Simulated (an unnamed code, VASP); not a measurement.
# SiTe2: VASP beside the unnamed code, part 2 of 2

One calculation is typed for both programs; each brings its own data sets. How far apart do they land? The cell is taken from a series of runs on this material, whose earlier steps may have relaxed, scaled, displaced or heated it; both programs get it as it stands.

VASP 6.6.1 and the unnamed code.

So far: Starting point; the unnamed code: zone-centre phonons, PBE.

**3. VASP: zone-centre phonons, PBE**

Level of this step: PBE; plane waves and PAW (Si, Te) (VASP).

The same cell, functional, mesh and smearing now go to VASP, with its own data sets.

Lines of VASP's logs that name or quote its potential files are left out.

INCAR reads:

```
SYSTEM = SiTe2
PREC = Accurate
ENCUT = 500
EDIFF = 1E-08
NELM = 120
ISMEAR = 1
SIGMA = 0.2
LREAL = .FALSE.
ALGO = Normal
GGA = PE
NBANDS = 14
LORBIT = 11
LWAVE = .FALSE.
LCHARG = .FALSE.
ISIF = 2
LDIPOL = .TRUE.
IDIPOL = 3
DIPOL = 0.5 0.5 0.323
LVHAR = .TRUE.
IBRION = 8
LASPH = .TRUE.
GGA_COMPAT = .FALSE.
NELMDL = -8
KPAR = 2
```

POSCAR reads:

```
SiTe2
1.0
    3.7211628896      0.0000000000      0.0000000000
   -1.8605814448      3.2226215940      0.0000000000
    0.0000000000      0.0000000000     31.0000000000
Si Te
1 2
Direct
    0.3333333333      0.6666666667      0.3225806452
    0.6666666667      0.3333333333      0.3821093314
    0.6666666667      0.3333333333      0.2630519590
```

KPOINTS reads:

```
Automatic mesh
0
Gamma
15 15 1
0 0 0
```

Potentials, in the order of the species: Si and Te (PBE family, release 64).

The run is started by

```bash
mpirun -np 2 vasp_std
```

Numbers of over 12 decimals in the logs are rounded to 6 here.

Output:

```text
[banner, memory and clock lines left out]
running    2 mpi-ranks, on    1 nodes
 distrk:  each k-point on    1 cores,    2 groups
 distr:  one band on    1 cores,    1 groups

 POSCAR found type information on POSCAR SiTe
 POSCAR found :  2 types and       3 ions
 LDA part: xc-table for (Slater+PW92), standard interpolation
 POSCAR, INCAR and KPOINTS ok, starting setup
 FFT: planning ... GRIDC
 FFT: planning ... GRID_SOFT
 FFT: planning ... GRID
 WAVECAR not read
 entering main loop
       N       E                     dE             d eps       ncg     rms          rms(c)
DAV:   1     0.101613291294E+03    0.10161E+03   -0.42104E+03   756   0.730E+02
DAV:   2    -0.807744014943E+00   -0.10242E+03   -0.96382E+02  1306   0.120E+02
DAV:   3    -0.105305582169E+02   -0.97228E+01   -0.95204E+01   966   0.461E+01
DAV:   4    -0.108017808682E+02   -0.27122E+00   -0.27069E+00  1060   0.974E+00
DAV:   5    -0.108113555541E+02   -0.95747E-02   -0.95744E-02  1170   0.196E+00
DAV:   6    -0.108114659690E+02   -0.11041E-03   -0.11041E-03  1112   0.185E-01
DAV:   7    -0.108114701666E+02   -0.41976E-05   -0.41976E-05  1192   0.331E-02
DAV:   8    -0.108114702383E+02   -0.71648E-07   -0.71993E-07  1142   0.345E-03    0.769E+00
DAV:   9    -0.107574741488E+02    0.53996E-01   -0.55549E-02   942   0.165E+00    0.429E+00
DAV:  10    -0.107454046306E+02    0.12070E-01   -0.48423E-02   972   0.128E+00    0.440E-01
DAV:  11    -0.107454999491E+02   -0.95319E-04   -0.49428E-03   980   0.421E-01    0.300E-01
DAV:  12    -0.107454496438E+02    0.50305E-04   -0.36854E-04  1204   0.119E-01    0.183E-01
DAV:  13    -0.107453548178E+02    0.94826E-04   -0.38417E-04  1026   0.109E-01    0.731E-02
DAV:  14    -0.107453679829E+02   -0.13165E-04   -0.40796E-05   954   0.377E-02    0.223E-02
[...]
DAV:  22    -0.107455780637E+02   -0.23868E-05   -0.30427E-08   906   0.554E-04    0.164E-03
DAV:  23    -0.107455790313E+02   -0.96752E-06   -0.89284E-09   878   0.312E-04    0.356E-04
DAV:  24    -0.107455795015E+02   -0.47026E-06   -0.41084E-09   836   0.199E-04    0.216E-04
DAV:  25    -0.107455799501E+02   -0.44862E-06   -0.30250E-09   816   0.159E-04    0.885E-05
DAV:  26    -0.107455801606E+02   -0.21050E-06   -0.59822E-10   716   0.974E-05    0.666E-05
DAV:  27    -0.107455802297E+02   -0.69032E-07    0.38982E-10   734   0.507E-05    0.149E-05
DAV:  28    -0.107455802450E+02   -0.15348E-07    0.63575E-10   690   0.251E-05    0.688E-06
DAV:  29    -0.107455802530E+02   -0.79657E-08    0.67132E-10   662   0.183E-05
   1 F= -.10745580E+02 E0= -.10743562E+02  d E =-.605362E-02
 Linear response reoptimize wavefunctions to high precision
DAV:   1    -0.107455802539E+02   -0.94929E-09    0.69394E-10   672   0.777E-06
DAV:   2    -0.107455802540E+02   -0.70941E-10    0.70069E-10   678   0.349E-06
 Linear response DOF=           4
 Linear response progress:
  Degree of freedom:   1/  4
       N       E                     dE             d eps       ncg     rms          rms(c)
RMM:   1    -0.168185639359E-01   -0.16819E-01    0.68289E-03  7408   0.743E-01
RMM:   2    -0.150778172745E-01    0.17407E-02   -0.11246E-03  5026   0.184E-01    0.658E-02
RMM:   3    -0.150725975331E-01    0.52197E-05   -0.50746E-05  4982   0.439E-02    0.376E-02
RMM:   4    -0.150776565904E-01   -0.50591E-05   -0.15740E-05  5059   0.250E-02    0.478E-03
RMM:   5    -0.150669654576E-01    0.10691E-04   -0.94144E-07  5345   0.659E-03    0.184E-03
RMM:   6    -0.150609148922E-01    0.60506E-05   -0.87988E-08  5481   0.168E-03    0.618E-04
RMM:   7    -0.150609953223E-01   -0.80430E-07   -0.36396E-09  5418   0.658E-04    0.135E-04
RMM:   8    -0.150616193686E-01   -0.62405E-06    0.11164E-08  5600   0.193E-04    0.353E-05
RMM:   9    -0.150615341865E-01    0.85182E-07    0.66472E-09  5559   0.779E-05    0.150E-05
RMM:  10    -0.150614812926E-01    0.52894E-07    0.20846E-09  5794   0.244E-05    0.335E-06
RMM:  11    -0.150614864240E-01   -0.51315E-08   -0.29589E-09  5498   0.129E-05    0.958E-07
 first order change of Fermi-energy  -0.72972E-04
 force on displaced ion       1 direction 1 :  -2.069   0.000   0.000
 Linear response progress:
  Degree of freedom:   2/  4
       N       E                     dE             d eps       ncg     rms          rms(c)
RMM:   1    -0.344385793067E-01   -0.34439E-01    0.24813E-02  1820   0.908E-01
RMM:   2    -0.327693525443E-01    0.16692E-02   -0.20211E-03  1264   0.244E-01    0.226E-01
RMM:   3    -0.349732108236E-01   -0.22039E-02   -0.71538E-03  1516   0.226E-01    0.298E-01
RMM:   4    -0.284559508630E-01    0.65173E-02   -0.20047E-03  1387   0.135E-01    0.727E-02
RMM:   5    -0.284883856042E-01   -0.32435E-04   -0.30240E-04  1281   0.658E-02    0.263E-02
RMM:   6    -0.285012688351E-01   -0.12883E-04   -0.80549E-06  1309   0.153E-02    0.158E-02
RMM:   7    -0.285467805361E-01   -0.45512E-04   -0.92334E-06  1350   0.123E-02    0.373E-03
RMM:   8    -0.285428682322E-01    0.39123E-05   -0.26797E-07  1323   0.306E-03    0.164E-03
RMM:   9    -0.285589523992E-01   -0.16084E-04   -0.12551E-06  1354   0.339E-03    0.818E-04
RMM:  10    -0.285662646652E-01   -0.73123E-05   -0.58407E-07  1351   0.176E-03    0.486E-04
RMM:  11    -0.285699546535E-01   -0.36900E-05   -0.35524E-07  1345   0.147E-03    0.176E-04
RMM:  12    -0.285717579746E-01   -0.18033E-05   -0.12678E-07  1443   0.945E-04    0.111E-04
RMM:  13    -0.285721860057E-01   -0.42803E-06    0.45218E-08  1415   0.483E-04    0.910E-05
RMM:  14    -0.285714011160E-01    0.78489E-06    0.12488E-07  1408   0.468E-04    0.333E-05
RMM:  15    -0.285709686886E-01    0.43243E-06    0.13006E-07  1455   0.199E-04    0.378E-05
RMM:  16    -0.285704989572E-01    0.46973E-06    0.32916E-08  1416   0.994E-05    0.140E-05
RMM:  17    -0.285702382569E-01    0.26070E-06    0.48116E-08  1432   0.550E-05    0.304E-06
RMM:  18    -0.285702044108E-01    0.33846E-07    0.11354E-08  1336   0.159E-05    0.259E-06
RMM:  19    -0.285701898985E-01    0.14512E-07    0.42092E-09  1283   0.131E-05    0.157E-06
RMM:  20    -0.285701949664E-01   -0.50679E-08    0.50332E-09  1158   0.621E-06    0.766E-07
 first order change of Fermi-energy  -0.15478E-01
 force on displaced ion       1 direction 3 :   0.000   0.000   2.150
 Linear response progress:
  Degree of freedom:   3/  4
       N       E                     dE             d eps       ncg     rms          rms(c)
RMM:   1    -0.395034409821E-01   -0.39503E-01    0.32646E-02  7467   0.992E-01
RMM:   2    -0.393865228175E-01    0.11692E-03   -0.17631E-03  5110   0.263E-01    0.561E-02
RMM:   3    -0.394505395105E-01   -0.64017E-04   -0.11274E-04  5126   0.631E-02    0.396E-02
RMM:   4    -0.394983768319E-01   -0.47837E-04   -0.14709E-05  5304   0.240E-02    0.180E-02
RMM:   5    -0.395374986221E-01   -0.39122E-04   -0.35932E-06  5211   0.117E-02    0.296E-03
RMM:   6    -0.395329543460E-01    0.45443E-05   -0.40865E-07  5524   0.329E-03    0.651E-04
RMM:   7    -0.395316596315E-01    0.12947E-05   -0.28153E-07  5600   0.860E-04    0.275E-04
RMM:   8    -0.395320775617E-01   -0.41793E-06   -0.66037E-08  5493   0.352E-04    0.751E-05
RMM:   9    -0.395323673493E-01   -0.28979E-06   -0.53024E-08  5762   0.117E-04    0.397E-05
RMM:  10    -0.395325555421E-01   -0.18819E-06    0.12776E-08  5649   0.521E-05    0.210E-05
RMM:  11    -0.395326249745E-01   -0.69432E-07    0.50313E-09  5447   0.410E-05    0.795E-06
RMM:  12    -0.395326354386E-01   -0.10464E-07   -0.28646E-10  5943   0.127E-05    0.289E-06
RMM:  13    -0.395326471205E-01   -0.11682E-07    0.10941E-09  5108   0.792E-06    0.493E-07
RMM:  14    -0.395326502735E-01   -0.31530E-08    0.23479E-09  4095   0.453E-06    0.188E-07
 first order change of Fermi-energy   0.46517E-04
 force on displaced ion       2 direction 1 :  -0.081   0.026  -0.001
 Linear response progress:
  Degree of freedom:   4/  4
       N       E                     dE             d eps       ncg     rms          rms(c)
RMM:   1    -0.835561927730E-01   -0.83556E-01    0.22118E-01  2150   0.149E+00
RMM:   2    -0.817448196936E-01    0.18114E-02   -0.40567E-03  1281   0.508E-01    0.298E-01
RMM:   3    -0.873840435140E-01   -0.56392E-02   -0.16071E-02  1514   0.357E-01    0.409E-01
RMM:   4    -0.734433251512E-01    0.13941E-01   -0.39808E-03  1452   0.198E-01    0.660E-02
RMM:   5    -0.734200530657E-01    0.23272E-04   -0.27133E-04  1325   0.655E-02    0.214E-02
RMM:   6    -0.734784060724E-01   -0.58353E-04   -0.82580E-06  1331   0.165E-02    0.160E-02
RMM:   7    -0.736027307884E-01   -0.12432E-03   -0.87459E-06  1340   0.125E-02    0.322E-03
RMM:   8    -0.736192384852E-01   -0.16508E-04   -0.51317E-07  1380   0.309E-03    0.211E-03
RMM:   9    -0.736734445851E-01   -0.54206E-04   -0.14583E-06  1328   0.393E-03    0.950E-04
RMM:  10    -0.736851301628E-01   -0.11686E-04   -0.12087E-07  1365   0.121E-03    0.762E-04
RMM:  11    -0.737129877510E-01   -0.27858E-04   -0.96649E-07  1319   0.257E-03    0.319E-04
RMM:  12    -0.737136185252E-01   -0.63077E-06    0.33764E-07  1409   0.561E-04    0.272E-04
RMM:  13    -0.737153469726E-01   -0.17284E-05    0.96176E-09  1435   0.111E-03    0.283E-04
RMM:  14    -0.737156135292E-01   -0.26656E-06    0.24485E-07  1429   0.283E-04    0.103E-04
RMM:  15    -0.737146610557E-01    0.95247E-06    0.85587E-08  1442   0.479E-04    0.909E-05
RMM:  16    -0.737143166660E-01    0.34439E-06    0.35609E-07  1434   0.888E-05    0.576E-05
RMM:  17    -0.737130358704E-01    0.12808E-05   -0.19725E-08  1448   0.141E-04    0.289E-05
RMM:  18    -0.737127262908E-01    0.30958E-06   -0.32359E-08  1445   0.519E-05    0.254E-05
RMM:  19    -0.737124371182E-01    0.28917E-06   -0.13397E-08  1419   0.362E-05    0.785E-06
RMM:  20    -0.737124029178E-01    0.34200E-07   -0.40932E-09  1407   0.138E-05    0.686E-06
RMM:  21    -0.737124008429E-01    0.20749E-08    0.79526E-09  1338   0.130E-05    0.183E-06
 first order change of Fermi-energy  -0.34115E+00
 force on displaced ion       2 direction 3 :  -0.000   0.000  -5.520
 Linear response finished
```

From OUTCAR (step 3):

```text
ion  position               nearest neighbor table
   1  0.333  0.667  0.323-   3 2.83   2 2.83   3 2.83   2 2.83   3 2.83   2 2.83
   2  0.667  0.333  0.382-   1 2.83   1 2.83   1 2.83
   3  0.667  0.333  0.263-   1 2.83   1 2.83   1 2.83

  LATTYP: Found a hexagonal cell.
 ALAT       =     3.7211628896
 C/A-ratio  =     8.3307291080

 Subroutine GETGRP returns: Found 12 space group operations
 (whereof  6 operations were pure point group operations)

The static configuration has the point symmetry C_3v.
 The point group associated with its full space group is D_3h.

 Found     27 irreducible k-points:

   k-points           NKPTS =     27   k-points in BZ     NKDIM =     27   number of bands    NBANDS=     14

   dimension x,y,z NGX =    28 NGY =   28 NGZ =  240
   dimension x,y,z NGXF=    56 NGYF=   56 NGZF=  480

   ENCUT  =  500.0 eV  36.75 Ry    6.06 a.u.   6.78  6.78 56.52*2*pi/ulx,y,z

   NELECT =      16.0000    total number of electrons

 k-points in reciprocal lattice and weights: Automatic mesh
   0.00000000  0.00000000  0.00000000       0.004
   0.06666667  0.00000000  0.00000000       0.027
   0.13333333  0.00000000  0.00000000       0.027
   0.20000000  0.00000000  0.00000000       0.027
   0.26666667  0.00000000  0.00000000       0.027
   0.33333333  0.00000000  0.00000000       0.027
   0.40000000  0.00000000  0.00000000       0.027
   0.46666667 -0.00000000  0.00000000       0.027
   0.06666667  0.06666667  0.00000000       0.027
[...]
0.33333333  0.26666667  0.00000000       0.053
   0.33333333  0.33333333  0.00000000       0.009

 dipolmoment           0.000000      0.000000      0.000000 electrons x Angstroem

 average (electrostatic) potential at core
       1 -92.5685       2 -96.9197       3 -96.9197

  Total       -1.6280463     -1.6280463      0.0118671      0.0000000      0.0000000      0.0000000
  in kB       -7.0166148     -7.0166148      0.0511452      0.0000000      0.0000000      0.0000000
  external PRESSURE =      -4.6606948 kB  Pullay stress =       0.0000000 kB

  energy-cutoff  :      500.00
  volume of cell :      371.75
      direct lattice vectors                 reciprocal lattice vectors
     3.721162890  0.000000000  0.000000000     0.268733197  0.155153184  0.000000000
    -1.860581445  3.222621594  0.000000000     0.000000000  0.310306367  0.000000000
     0.000000000  0.000000000 31.000000000     0.000000000  0.000000000  0.032258065

 POSITION                                       TOTAL-FORCE (eV/Angst)
 -----------------------------------------------------------------------------------
     -0.00000      2.14841     10.00000        -0.000000      0.000000      0.000000
      1.86058      1.07421     11.84539         0.000000     -0.000000      0.004366
      1.86058      1.07421      8.15461         0.000000      0.000000     -0.004366
 -----------------------------------------------------------------------------------
    total drift:                                0.000000     -0.000000      0.000007

 Eigenvectors and eigenvalues of the dynamical matrix
 ----------------------------------------------------

   1 f  =    4.469971 THz    28.085656 2PiTHz  149.102182 cm-1    18.486306 meV
             X         Y         Z           dx          dy          dz
     -0.000000  2.148414 10.000000     0.949161    0.000021   -0.000000
      1.860581  1.074207 11.845389    -0.222591   -0.000005   -0.000000
      1.860581  1.074207  8.154611    -0.222591   -0.000005   -0.000000

   2 f  =    4.469971 THz    28.085656 2PiTHz  149.102182 cm-1    18.486306 meV
             X         Y         Z           dx          dy          dz
     -0.000000  2.148414 10.000000     0.000021   -0.949161   -0.000000
      1.860581  1.074207 11.845389    -0.000005    0.222591    0.000000
      1.860581  1.074207  8.154611    -0.000005    0.222591    0.000000

   3 f  =    4.406739 THz    27.688356 2PiTHz  146.992980 cm-1    18.224799 meV
             X         Y         Z           dx          dy          dz
     -0.000000  2.148414 10.000000     0.000000   -0.000000    0.387357
      1.860581  1.074207 11.845389     0.000000    0.000000   -0.651903
      1.860581  1.074207  8.154611    -0.000000   -0.000000   -0.651903

   4 f  =    2.908213 THz    18.272844 2PiTHz   97.007559 cm-1    12.027399 meV
             X         Y         Z           dx          dy          dz
     -0.000000  2.148414 10.000000    -0.000000    0.000000   -0.000000
      1.860581  1.074207 11.845389    -0.000000   -0.000000    0.707107
      1.860581  1.074207  8.154611     0.000000    0.000000   -0.707107

   5 f/i=    0.000349 THz     0.002190 2PiTHz    0.011625 cm-1     0.001441 meV
             X         Y         Z           dx          dy          dz
     -0.000000  2.148414 10.000000    -0.310438   -0.052174   -0.000000
      1.860581  1.074207 11.845389    -0.661875   -0.111239   -0.000000
      1.860581  1.074207  8.154611    -0.661875   -0.111239   -0.000000

   6 f/i=    0.000349 THz     0.002190 2PiTHz    0.011625 cm-1     0.001441 meV
             X         Y         Z           dx          dy          dz
     -0.000000  2.148414 10.000000     0.052174   -0.310438    0.000000
      1.860581  1.074207 11.845389     0.111239   -0.661875    0.000000
      1.860581  1.074207  8.154611     0.111239   -0.661875   -0.000000

   7 f/i=    1.291775 THz     8.116464 2PiTHz   43.088988 cm-1     5.342351 meV
             X         Y         Z           dx          dy          dz
     -0.000000  2.148414 10.000000    -0.000000    0.000000    0.000000
      1.860581  1.074207 11.845389    -0.000004    0.707107    0.000000
      1.860581  1.074207  8.154611     0.000004   -0.707107   -0.000000

   8 f/i=    1.291775 THz     8.116464 2PiTHz   43.088988 cm-1     5.342351 meV
             X         Y         Z           dx          dy          dz
     -0.000000  2.148414 10.000000    -0.000000   -0.000000    0.000000
      1.860581  1.074207 11.845389    -0.707107   -0.000004    0.000000
      1.860581  1.074207  8.154611     0.707107    0.000004    0.000000

   9 f/i=    5.043918 THz    31.691873 2PiTHz  168.247003 cm-1    20.859960 meV
             X         Y         Z           dx          dy          dz
     -0.000000  2.148414 10.000000    -0.000000   -0.000000    0.921930
      1.860581  1.074207 11.845389    -0.000000    0.000000    0.273903
      1.860581  1.074207  8.154611    -0.000000   -0.000000    0.273903

 ELASTIC MODULI CONTR FROM IONIC RELAXATION (kBar)
 Direction    XX          YY          ZZ          XY          YZ          ZX
 --------------------------------------------------------------------------------
 XX         -70.8442    -62.1122    -93.2877      0.0000     -0.0000      0.0000
 YY         -62.1122    -70.8442    -93.2877     -0.0000     -0.0000     -0.0000
 ZZ         -93.2877    -93.2877   -130.9091      0.0000     -0.0000     -0.0000
 XY           0.0000     -0.0000      0.0000     -4.3660      0.0000     -0.0000
 YZ          -0.0000     -0.0000     -0.0000      0.0000      0.0000      0.0000
 ZX           0.0000     -0.0000     -0.0000     -0.0000      0.0000     -0.0000
 --------------------------------------------------------------------------------

 vacuum level on the upper side and lower side of the slab         2.518         2.518
```

Energies printed during the response cycles are not total energies of the cell.

**4. Differences**

Known differences besides the potentials themselves: the unnamed code cuts the interaction across the vacuum, VASP repeats the sheet with a dipole correction (LDIPOL); the data sets hold 36 valence electrons in the unnamed code (on its PAW soft_1 files) and 16 in VASP; the cutoff is 420 eV in the unnamed code and 500 eV in VASP. Total energies have different zeros and are not compared.

Both answers:

| quantity | unnamed code | VASP | difference |
| --- | --- | --- | --- |
| frequency 1 of the sorted lists (cm⁻¹) | -44.6 | -168.2 | +123.6 |

That frequency is where the two lists differ most. Here are all the zone-centre modes by rising frequency (cm⁻¹; imaginary ones negative). Three are rigid translations and should lie at zero:

| program | modes |
| --- | --- |
| unnamed code | -44.6, -44.6, 0.0, 0.0, 0.0, 96.2, 132.3, 147.6, 147.6 |
| VASP | -168.2, -43.1, -43.1, 0.0, 0.0, 97.0, 147.0, 149.1, 149.1 |

Not compared: the zone-centre modes one by one (VASP has an acoustic mode far from zero). Where the cell holds vacuum, a pressure given here is an average over it and none of the material.

**5. Summary of results**

| Property | Result |
| --- | --- |
| difference in frequency 1 of the sorted lists (zone-centre phonons, PBE) | 124 cm⁻¹ |

In words: The difference in frequency 1 of the sorted lists is 124 cm⁻¹ (zone-centre phonons, PBE). The data sets hold unlike numbers of valence electrons (36 in the unnamed code and 16 in VASP), so part of the differences may come from the potentials. What causes the difference of the zone-centre phonons, PBE pair stays open here. 1 further pair of this series is not shown here. How closely two codes agree says nothing of how well the functional describes the real material.

**Going back: the dipole correction in a response run**

The input of VASP's phonon run in step 3 combines linear response (IBRION = 8) with the dipole correction (LDIPOL). VASP doesn't warn of that, but in this version the combination can spoil the modes that move atoms along the normal. The modes show it: a free slab can be moved in any direction at no cost, so three of them must be zero, yet only two lie within 10 cm⁻¹ of zero.

The rerun leaves the dipole correction out. Changes to INCAR:

```diff
-LDIPOL = .TRUE.
-IDIPOL = 3
-DIPOL = 0.5 0.5 0.323
-LVHAR = .TRUE.
-KPAR = 2
+KPAR = 4
```

KPAR shares the k points among the ranks. Before and after:

| run | LDIPOL |
| --- | --- |
| first run | on |
| rerun | off |
| finite displacements | on |

The modes in cm⁻¹, with imaginary ones negative and each column sorted, so that a row need not be the same vibration throughout:

| no. | first run | rerun | finite displacements | unnamed code, unchanged |
| --- | --- | --- | --- | --- |
| 1 | -168.2 | -43.1 | -45.0 | -44.6 |
| 2 | -43.1 | -43.1 | -45.0 | -44.6 |
| 3 | -43.1 | -0.1 | -0.1 | 0.0 |
| 4 | 0.0 | 0.0 | 0.0 | 0.0 |
| 5 | 0.0 | 0.0 | 0.0 | 0.0 |
| 6 | 97.0 | 97.0 | 97.4 | 96.2 |
| 7 | 147.0 | 134.8 | 135.2 | 132.3 |
| 8 | 149.1 | 149.1 | 149.2 | 147.6 |
| 9 | 149.1 | 149.1 | 149.2 | 147.6 |

Finite displacements (IBRION = 6) are an independent check, and do work with the dipole correction. Row by row, the rerun and that check differ by at most 2.0 cm⁻¹. Differences are taken before rounding. The first run was on 2 MPI ranks of Intel Xeon 6975P-C (Granite Rapids), shared host. The new runs used another build of VASP 6.6.1, on 4 MPI ranks of AMD EPYC (Zen 4) in a virtual machine, shared host.

Row by row, the first run and the rerun differ most at no. 1 (-168.2 against -43.1 cm⁻¹), no. 3 (-43.1 against -0.1 cm⁻¹) and no. 7 (147.0 against 134.8 cm⁻¹). Row by row, the rerun and the unnamed code differ by at most 2.5 cm⁻¹. These values supersede the first ones. Other numbers and conclusions above still rest on the first settings, and may be off too.

[Lines on the potential files, build, host, timing and source positions are cut from VASP's logs without a mark.]

[Logs are printed without paths, hosts, clocks, repeated set-up lines and the standing remarks that a program may print on its own settings, such as how far it seeks lower states.]

[Hosts, paths, dates, database ids (printed as entryN), source tags and the programs' standing remarks are cut or masked in the printed files.]

[VASP runs that did not converge can be left out without a line of their own.]
